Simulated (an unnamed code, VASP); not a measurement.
# Cross-check of Se between VASP and the unnamed code

Wanted: the spread between two codes on one cell, functional and k mesh. The cell is taken from a series of VASP runs on this material, whose earlier steps may have relaxed, scaled or displaced it; both programs get it as it stands. Valence electrons are named where the data sets of a main pair hold unlike numbers.

Calculated with the unnamed code; plane waves, with VASP 6.6.1 beside it; PBE and PBE, spin-orbit coupling.

## (1) Starting point

Symmetry: P3_221, No. 154, trigonal system. The conventional cell has a = 4.355 Å, b = 4.355 Å, c = 4.949 Å, α = 90.00°, β = 90.00°, γ = 120.00°. Se has 2 Se at 2.41 Å nearest.

## (2) the unnamed code: single point, PBE

The unnamed code runs on its default PAW (the set named soft_2) files.

A single point takes one fixed geometry, so differences don't come from the geometry; what else differs is listed under the comparison.

input.yaml

```yaml
crystal:
  lattice:
    - [4.355170062, 0.0, 0.0]
    - [-2.177585031, 3.771687911, 0.0]
    - [0.0, 0.0, 4.94945]
  atoms:
    - { symbol: Se, position: [0.2329604053, 0.0, 0.166666667] }
    - { symbol: Se, position: [0.0, 0.2329604053, 0.833333333] }
    - { symbol: Se, position: [0.7670395947, 0.7670395947, 0.5] }
hamiltonian:
  xc: pbe
  pseudopotentials: { kind: paw }
kpoints:
  mp_grid: { grid: [8, 8, 6] }
scf:
  occupations: { method: gaussian, width: 0.02 }
  n_extra_bands: 4
output:
  forces: true
  stress: true
  eigenvalues: true
```

Command:

```bash
$ dft run input.yaml --threads 2 --pin off --max-ram 4608MiB --backend cpu --events-out ev --progress --plain --runs-dir out
```

Numbers of over 12 decimals in the logs are rounded to 6 here.

Log:

```text
scf.n_extra_bands = 4 over 24 filled bands (N_el = 48.0): the run solves 28 bands
Engine: dft, x86_64-unknown-linux-gnu
Pseudopotentials: kind: paw
Pseudopotential: Se, paw, valence charge 16, recommended cutoff 420 eV (normal), Se.paw
Functional definition: PBE
  parameter kappa = 0.804
  parameter beta = 0.066725
  exchange = pbe_x(kappa = kappa, mu = beta*pi^2/3)
  correlation = pbe_c(beta = beta)
Crystal: 3 atoms, lattice volume = 81.301 Å³
Basis set: ecut = 420 eV, 1583 PW (Γ), exchange–correlation on 60×60×72 points (8 copies of the dense FFT grid, shifted against one another)
Bands: 28, of which v1, the nominal top of the filled ones, is band 24 counted from 1 (23 counted from 0)
Symmetry: 6 space group operations
Space group: P3221 (ITA 154), of the structure as read, at distance tolerance 4.3e-5 Å
k-points: 50 of 384 (time reversal used)
Non-local potential: Se, projectors of the file, l = 0: 2, l = 1: 2, l = 2: 3, l = 3: 1
PAW form: soft (Blöchl's): semilocal exchange-correlation on the pseudo side does not see the compensation charge
PAW one-centre angular grid: Se, 590 points (default); XC on 64 Gauss nodes
Initial density: superposition of atomic densities (neutral atoms: chi_scale 0, normalization atom), corrected by the library's trained network
Initial wavefunctions: pseudopotential atomic-orbital guess
Functional: x = pbe(κ = 0.804, μ = 0.219515), c = pbe(β = 0.066725)
SCF iter   1: F=—  HF=-16407.210980 eV  |F-HF|=—  |Δ(HF+E_count)|=         —  Δρ=1.35e-3  dr2=1.12e-3  ethr=1.77e-3  ⟨swp⟩=6.2  Hψ=5983  notcnv=0
preconditioner: auto → Resta (q_TF=auto, 2.499 Å⁻¹)  ε∞=4.4  [insulator: Δε(μ)=0.993 eV  Ē_g=9.519 eV  σ=0.020 eV  W_gap=1.00  n_scr=20 (ndim 8)  ℏωp=17.5 eV  f_vac=0.085  D(μ)=0.00/eV (n_scr^D=0)  ε∞_Penn≈4.4]
SCF iter   2: F=—  HF=-16407.211292 eV  |F-HF|=—  |Δ(HF+E_count)|=   3.13e-4  Δρ=8.11e-4  dr2=4.09e-4  ethr=2.34e-6  ⟨swp⟩=2.0  Hψ=3198  notcnv=0
SCF iter   3: F=—  HF=-16407.211650 eV  |F-HF|=—  |Δ(HF+E_count)|=   3.57e-4  Δρ=2.19e-4  dr2=3.86e-5  ethr=8.52e-7  ⟨swp⟩=3.0  Hψ=2800  notcnv=0
SCF iter   4: F=—  HF=-16407.211685 eV  |F-HF|=—  |Δ(HF+E_count)|=   3.54e-5  Δρ=7.86e-5  dr2=3.29e-6  ethr=8.04e-8  ⟨swp⟩=2.0  Hψ=2600  notcnv=0
SCF iter   5: F=—  HF=-16407.211689 eV  |F-HF|=—  |Δ(HF+E_count)|=   3.36e-6  Δρ=2.16e-5  dr2=5.14e-7  ethr=6.84e-9  ⟨swp⟩=2.0  Hψ=2600  notcnv=0
SCF iter   6: F=-16407.211688 eV  HF=-16407.211688 eV  |F-HF|=5.03e-8  |Δ(HF+E_count)|=   2.22e-7  Δρ=7.19e-6  dr2=5.28e-8  ethr=2.08e-10  ⟨swp⟩=6.0  Hψ=6688  notcnv=0
SCF 1 converged in 6 iterations: F = -16407.211688 eV  dr2 = 5.28e-8
  greatest PAW one-centre occupation: 1.000 electrons in one spin orbital (limit 2), on the Se atom at site 1 (counted from 0), in its partial waves of l = 2
SCF converged after 6 iterations
Free energy (F): -16407.211688 eV
Harris-Foulkes:  -16407.211688 eV  (|F-HF|=5.03e-8)
Internal energy: -16407.211688 eV  (E = F + TS)
E sigma→0 (E₀):  -16407.211688 eV
Fermi energy:    7.483823 eV
--- Per-component energies (eV) ---
  E_band       = -1222.145933
  E_kinetic    = 351.003187
  E_local      = -7653.189086  (includes V_loc(G=0)·N_el)
  E_nonlocal   = -1783.149779
  E_hartree    = 3751.240369
  E_xc         = -310.628159
  E_vxc        = -291.743400  (∫ρ·V_xc dr)
  E_paw        = -5736.030803  (= ΣΔE_a)
  E_vpaw       = 652.446232  (= ΣTr[D̂ρ^β])
  E_aug_tail   = -0.001785  (compensation charges beyond the density's cutoff)
  E_ewald      = -5026.455632
  E_smearing   = -0.000000  (= −TS)
  E_closure    = -0.000000  (closes the sum)
  Σ components = -16407.211688   (vs F -16407.211688, Δ=0.00e0)
--- Forces (eV/Å), atoms counted from 1 ---
  atom   1  Se    -0.03391742     0.00000000     0.00000000
  atom   2  Se     0.01695871    -0.02937334     0.00000000
  atom   3  Se     0.01695871     0.02937334    -0.00000000
  max |Σ_I F_I| component: 1.73e-17 eV/Å
--- Stress (GPa, compression-positive) ---
        0.710888       0.000000       0.000000
        0.000000       0.710888       0.000000
        0.000000       0.000000       2.214335
  P = ⅓ Tr σ = 1.2120 GPa (12.120 kbar)
--- Band table (eV; the first three rows and the last of 50) ---
  k-point 0: bands = [... 20 lower, 3.2308, 4.9821, 4.9821, 6.5055, 8.7100, 8.7100, 8.9013, 13.2683]
  k-point 1: bands = [... 20 lower, 3.4729, 4.9487, 5.2595, 6.3231, 8.4672, 8.5361, 8.6473, 13.8363]
  k-point 2: bands = [... 20 lower, 3.6264, 5.0982, 5.6570, 5.8724, 8.0768, 8.2261, 8.2819, 13.4638]
  k-point 49: bands = [... 20 lower, 2.1006, 6.0255, 6.3386, 6.8881, 8.1581, 9.4419, 9.5550, 13.6205]
```

The job ended after 3.8 s (2 threads of Intel Xeon at 2.60GHz (Ice Lake), shared host; peak memory 0.42 GiB).

In the SCF lines HF is the Harris–Foulkes energy and dr2 the Hartree energy of the density residual, in eV; the loop may stop once dr2 is under the threshold and the program's other checks hold. Hψ counts applications of the Hamiltonian.

The run ends at a pressure of 1.21 GPa, with forces up to 0.034 eV/Å.

## (3) VASP: single point, PBE

The same cell, functional, mesh and smearing now go to VASP, with its own data sets.

Lines of VASP's logs that name or quote its potential files are left out.

INCAR

```
SYSTEM = Se
PREC = Accurate
ENCUT = 400
EDIFF = 1E-08
NELM = 100
ISMEAR = 0
SIGMA = 0.02
LREAL = .FALSE.
ALGO = Normal
GGA = PE
NBANDS = 15
LORBIT = 11
LWAVE = .FALSE.
LCHARG = .FALSE.
KPAR = 4
```

POSCAR

```
Se
1.0
    4.3551700620      0.0000000000      0.0000000000
   -2.1775850310      3.7716879110      0.0000000000
    0.0000000000      0.0000000000      4.9494500000
Se
3
Direct
    0.2329604053      0.0000000000      0.1666666670
    0.0000000000      0.2329604053      0.8333333330
    0.7670395947      0.7670395947      0.5000000000
```

KPOINTS

```
Automatic mesh
0
Gamma
8 8 6
0 0 0
```

KPOINTS_OPT

```
points round the band edges
26
Reciprocal
  0.5000000000   0.0000000000   0.5000000000 1
  0.0000000000   0.0000000000   0.4565217400 1
  0.4944548253   0.0027725874   0.5000000000 1
  0.5055451747  -0.0027725874   0.5000000000 1
  0.5000000000  -0.0048022622   0.5000000000 1
  0.5000000000   0.0048022622   0.5000000000 1
  0.5000000000   0.0000000000   0.4936981645 1
  0.5000000000   0.0000000000   0.5063018355 1
  0.4792055947   0.0103972027   0.5000000000 1
  0.5207944053  -0.0103972027   0.5000000000 1
  0.5000000000  -0.0180084832   0.5000000000 1
  0.5000000000   0.0180084832   0.5000000000 1
  0.5000000000   0.0000000000   0.4763681170 1
  0.5000000000   0.0000000000   0.5236318830 1
 -0.0055451747   0.0027725874   0.4565217400 1
  0.0055451747  -0.0027725874   0.4565217400 1
  0.0000000000  -0.0048022622   0.4565217400 1
  0.0000000000   0.0048022622   0.4565217400 1
  0.0000000000   0.0000000000   0.4502199045 1
  0.0000000000   0.0000000000   0.4628235755 1
 -0.0207944053   0.0103972027   0.4565217400 1
  0.0207944053  -0.0103972027   0.4565217400 1
  0.0000000000  -0.0180084832   0.4565217400 1
  0.0000000000   0.0180084832   0.4565217400 1
  0.0000000000   0.0000000000   0.4328898570 1
  0.0000000000   0.0000000000   0.4801536230 1
```

The projector-augmented-wave data sets are Se (PBE family, release 64).

Command:

```bash
$ mpirun -np 4 vasp_std
```

Log:

```text
[banner, memory and clock lines left out]
running    4 mpi-ranks, on    1 nodes
 distrk:  each k-point on    1 cores,    4 groups
 distr:  one band on    1 cores,    1 groups

 POSCAR found type information on POSCAR Se
 POSCAR found :  1 types and       3 ions
 LDA part: xc-table for (Slater+PW92), standard interpolation
 POSCAR, INCAR and KPOINTS ok, starting setup
 FFT: planning ... GRIDC
 FFT: planning ... GRID_SOFT
 FFT: planning ... GRID
 WAVECAR not read
 entering main loop
       N       E                     dE             d eps       ncg     rms          rms(c)
DAV:   1     0.717161927190E+02    0.71716E+02   -0.63323E+03  1500   0.810E+02
DAV:   2    -0.607210401552E+01   -0.77788E+02   -0.74513E+02  2039   0.147E+02
DAV:   3    -0.105280875885E+02   -0.44560E+01   -0.44401E+01  1766   0.407E+01
DAV:   4    -0.105585153920E+02   -0.30428E-01   -0.30422E-01  2053   0.405E+00
DAV:   5    -0.105587423388E+02   -0.22695E-03   -0.22694E-03  1822   0.336E-01    0.670E+00
DAV:   6    -0.104916567043E+02    0.67086E-01   -0.38426E-02  1948   0.128E+00    0.412E+00
DAV:   7    -0.104694883306E+02    0.22168E-01   -0.75431E-02  1766   0.177E+00    0.200E-01
DAV:   8    -0.104689022361E+02    0.58609E-03   -0.89345E-03  1731   0.598E-01    0.106E-01
DAV:   9    -0.104690264475E+02   -0.12421E-03   -0.29634E-04  2116   0.116E-01    0.308E-02
DAV:  10    -0.104690606717E+02   -0.34224E-04   -0.50267E-05  1843   0.489E-02    0.753E-03
DAV:  11    -0.104690637120E+02   -0.30404E-05   -0.77479E-06  2046   0.171E-02    0.351E-03
DAV:  12    -0.104690635567E+02    0.15536E-06   -0.16422E-06  1990   0.832E-03    0.196E-03
DAV:  13    -0.104690635572E+02   -0.51500E-09   -0.25170E-07  2067   0.294E-03    0.442E-04
DAV:  14    -0.104690635672E+02   -0.10002E-07   -0.18465E-08  1814   0.866E-04    0.252E-04
DAV:  15    -0.104690635812E+02   -0.13988E-07   -0.95575E-10  1366   0.191E-04    0.581E-05
DAV:  16    -0.104690635868E+02   -0.56284E-08   -0.52702E-10  1002   0.150E-04
   1 F= -.10469064E+02 E0= -.10469064E+02  d E =-.834339E-15
 Start KPOINTS_OPT (optional k-point list driver)
k-point batch [1-26\26]
       N       E                     dE             ncg
DAV:   1     0.136403635776E+04   -0.92800E+04      780
DAV:   2    -0.698298976102E+03   -0.20623E+04     1055
DAV:   3    -0.819117929697E+03   -0.12082E+03      969
DAV:   4    -0.819914932276E+03   -0.79700E+00     1004
DAV:   5    -0.819921804884E+03   -0.68726E-02     1004
DAV:   6    -0.819921911984E+03   -0.10710E-03     1011
DAV:   7    -0.819921914133E+03   -0.21485E-05      969
DAV:   8    -0.819921914180E+03   -0.47682E-07      900
DAV:   9    -0.819921914180E+03    0.54649E-09      761
```

From OUTCAR (step 3):

```text
ion  position               nearest neighbor table
   1  0.233  0.000  0.167-   3 2.41   2 2.41
   2  0.000  0.233  0.833-   3 2.41   1 2.41
   3  0.767  0.767  0.500-   2 2.41   1 2.41

  LATTYP: Found a hexagonal cell.
 ALAT       =     4.3551700620
 C/A-ratio  =     1.1364538995

 Subroutine GETGRP returns: Found  6 space group operations
 (whereof  2 operations were pure point group operations)

The static configuration has the point symmetry C_2 .
 The point group associated with its full space group is D_3 .

 Found     50 irreducible k-points:

   k-points           NKPTS =     50   k-points in BZ     NKDIM =     50   number of bands    NBANDS=     15

   dimension x,y,z NGX =    28 NGY =   28 NGZ =   32
   dimension x,y,z NGXF=    56 NGYF=   56 NGZF=   64

   ENCUT  =  400.0 eV  29.40 Ry    5.42 a.u.   7.10  7.10  8.07*2*pi/ulx,y,z

   NELECT =      18.0000    total number of electrons

 k-points in reciprocal lattice and weights: Automatic mesh
   0.00000000  0.00000000  0.00000000       0.003
   0.12500000  0.00000000  0.00000000       0.016
   0.25000000  0.00000000  0.00000000       0.016
   0.37500000  0.00000000  0.00000000       0.016
   0.50000000  0.00000000  0.00000000       0.008
   0.12500000  0.12500000  0.00000000       0.016
   0.25000000  0.12500000  0.00000000       0.031
   0.37500000  0.12500000  0.00000000       0.031
   0.25000000  0.25000000  0.00000000       0.016
[...]
0.25000000  0.25000000  0.50000000       0.016
   0.37500000  0.25000000  0.50000000       0.016

 average (electrostatic) potential at core
       1 -56.1245       2 -56.1245       3 -56.1245

 E-fermi :   2.8590

 k-point     1 :       0.0000    0.0000    0.0000
  band No.  band energies     occupation
    ...
      5      -1.0067      2.00000
      6      -1.0067      2.00000
      7       0.7480      2.00000
      8       0.7480      2.00000
      9       2.2764      2.00000
     10       4.4610      0.00000
     11       4.4610      0.00000
     12       4.6586      0.00000
     13       9.0304      0.00000
     14       9.2588      0.00000
    ...

 k-point     2 :       0.1250    0.0000    0.0000
  band No.  band energies     occupation
    ...
      5      -1.2300      2.00000
      6      -0.8530      2.00000
      7       0.7968      2.00000
      8       1.0697      2.00000
      9       2.1876      2.00000
     10       4.3461      0.00000
     11       4.4454      0.00000
     12       4.7970      0.00000
     13       8.9176      0.00000
     14       9.1382      0.00000
    ...

 k-point     3 :       0.2500    0.0000    0.0000
  band No.  band energies     occupation
    ...
      5      -1.5725      2.00000
      6      -0.9111      2.00000
      7       0.7916      2.00000
      8       1.1789      2.00000
      9       1.9226      2.00000
     10       4.4377      0.00000
     11       4.5451      0.00000
     12       5.2839      0.00000
     13       8.5832      0.00000
     14       9.0788      0.00000
    ...

  Total        0.3845567      0.3845567      1.1885114      0.0000000      0.0000000      0.0000000
  in kB        7.5783243      7.5783243     23.4215772      0.0000000      0.0000000      0.0000000
  external PRESSURE =      12.8594086 kB  Pullay stress =       0.0000000 kB

  energy-cutoff  :      400.00
  volume of cell :       81.30
      direct lattice vectors                 reciprocal lattice vectors
     4.355170062  0.000000000  0.000000000     0.229612159  0.132566642  0.000000000
    -2.177585031  3.771687911  0.000000000     0.000000000  0.265133283  0.000000000
     0.000000000  0.000000000  4.949450000     0.000000000  0.000000000  0.202042651

 POSITION                                       TOTAL-FORCE (eV/Angst)
 -----------------------------------------------------------------------------------
      1.01458      0.00000      0.82491        -0.002629      0.000000      0.000000
     -0.50729      0.87865      4.12454         0.001315     -0.002277     -0.000000
      1.67029      2.89303      2.47472         0.001315      0.002277     -0.000000
 -----------------------------------------------------------------------------------
    total drift:                                0.000001      0.000003      0.000000

  FREE ENERGIE OF THE ION-ELECTRON SYSTEM (eV)
  ---------------------------------------------------
  free  energy   TOTEN  =       -10.4690635868 eV

  energy  without entropy=      -10.4690635868  energy(sigma->0) =      -10.46906359

 total charge
# of ion       s       p       d       tot
------------------------------------------
    1        1.515   2.161   0.053   3.729
    2        1.515   2.161   0.053   3.729
    3        1.515   2.161   0.053   3.729
--------------------------------------------------
tot          4.546   6.482   0.160  11.188

[... 3 further parts left out ...]
```

The run ends at a pressure of 1.29 GPa, with forces up to 0.0026 eV/Å.

## (4) Side by side

Known differences besides the potentials themselves: the data sets hold 48 valence electrons in the unnamed code (on its default PAW (the set named soft_2) files) and 18 in VASP; the cutoff is 420 eV in the unnamed code and 400 eV in VASP; VASP leaves aspherical gradient terms in its spheres out (LASPH is not set), the unnamed code keeps them. Total energies have different zeros and are not compared.

Compared:

```
                                                     quantity  unnamed  VASP  difference
                                               pressure (GPa)    1.21   1.29       -0.07
gap as sampled (VASP's with further points off the mesh) (eV)   0.991  0.965      +0.026
```

The largest component of a force difference here is 31 meV/Å.

## (5) Other set-ups

Further runs change the set-up of one program: the unnamed code's method, potentials or start, or VASP's data sets, cutoff or form of LDA. The table gives the unnamed code less VASP for each quantity, since a change that brings one quantity closer may part another.

```csv
run,r.m.s. force difference (meV/Å),pressure (GPa),gap as sampled (VASP's with further points off the mesh) (eV)
as above,18,-0.074,0.026
The unnamed code's all-electron LAPW method,21,-0.084,0.031
The unnamed code's larger PAW set (cutoff 580 eV),20,-0.083,0.030
norm-conserving potentials (cutoff 1170 eV),12,-0.090,0.013
```

Wall times of the further runs, in the table's order: the unnamed code 30 s, the unnamed code 6.3 s and the unnamed code 12 s, on 2 threads of Intel Xeon at 2.60GHz (Ice Lake), shared host.

## Going back: two gaps read on unlike k points

Besides its 8×8×6 mesh, VASP's effective-mass run in step 3 was given 26 more k points in KPOINTS_OPT, and its gap of 0.965 eV was read over all of them. It found its conduction bottom at (0, 0, 0.457), off the mesh. The unnamed code's gap is read on the mesh alone, so a comparison of the two mixes the programs' difference with one of sampling.

Below, "first run" is VASP's effective-mass run in step 3. The rerun leaves KPOINTS_OPT out, so that both programs see the same points.

Started by `mpirun -np 4 vasp_std`, the last run ends with:

```text
DAV:  14    -0.104690635672E+02   -0.10110E-07   -0.18465E-08  1814   0.866E-04    0.252E-04
DAV:  15    -0.104690635811E+02   -0.13942E-07   -0.95355E-10  1366   0.191E-04    0.581E-05
DAV:  16    -0.104690635868E+02   -0.56217E-08   -0.52884E-10  1002   0.150E-04
   1 F= -.10469064E+02 E0= -.10469064E+02  d E =-.834339E-15
```

The runs side by side:

| run | k mesh | extra k points | gap (eV) |
| --- | --- | --- | --- |
| first run | 8×8×6 | 26 | 0.965 |
| the same again | 8×8×6 | 26 | 0.965 |
| rerun | 8×8×6 | 0 | 0.978 |

The first run was on 4 MPI ranks of Intel Xeon 6975P-C (Granite Rapids), shared host. The later ones used another build of VASP 6.6.1, on AMD EPYC (Zen 3 and Zen 4) in virtual machines on shared hosts, so their times compare only roughly.

On the mesh alone VASP's gap is 0.978 eV. The first run's 0.965 eV is the better estimate of the gap itself, since it saw more of the zone, but only the rerun's can be set beside the unnamed code's (differences are the unnamed code less VASP):

| gap (eV) | unnamed code | VASP, first | VASP, rerun | difference, first | difference, rerun |
| --- | --- | --- | --- | --- | --- |
| PBE effective-mass run (step 3), the unnamed code on PAW | 0.991 | 0.965 | 0.978 | +0.026 | +0.013 |

For this pair, the last column replaces the difference in the gap given above, and any verdict drawn from it. Differences of the unnamed code's other runs from the same VASP gap shift by the same amount.

[end of part 1 of 2]

[Lines on the potential files, build, host, timing and source positions are cut from VASP's logs without a mark.]

[Logs are printed without paths, hosts, clocks, repeated set-up lines and the standing remarks that a program may print on its own settings, such as how far it seeks lower states.]

[Hosts, paths, dates, database ids (printed as entryN), source tags and the programs' standing remarks are cut or masked in the printed files.]

[VASP runs that did not converge can be left out without a line of their own.]
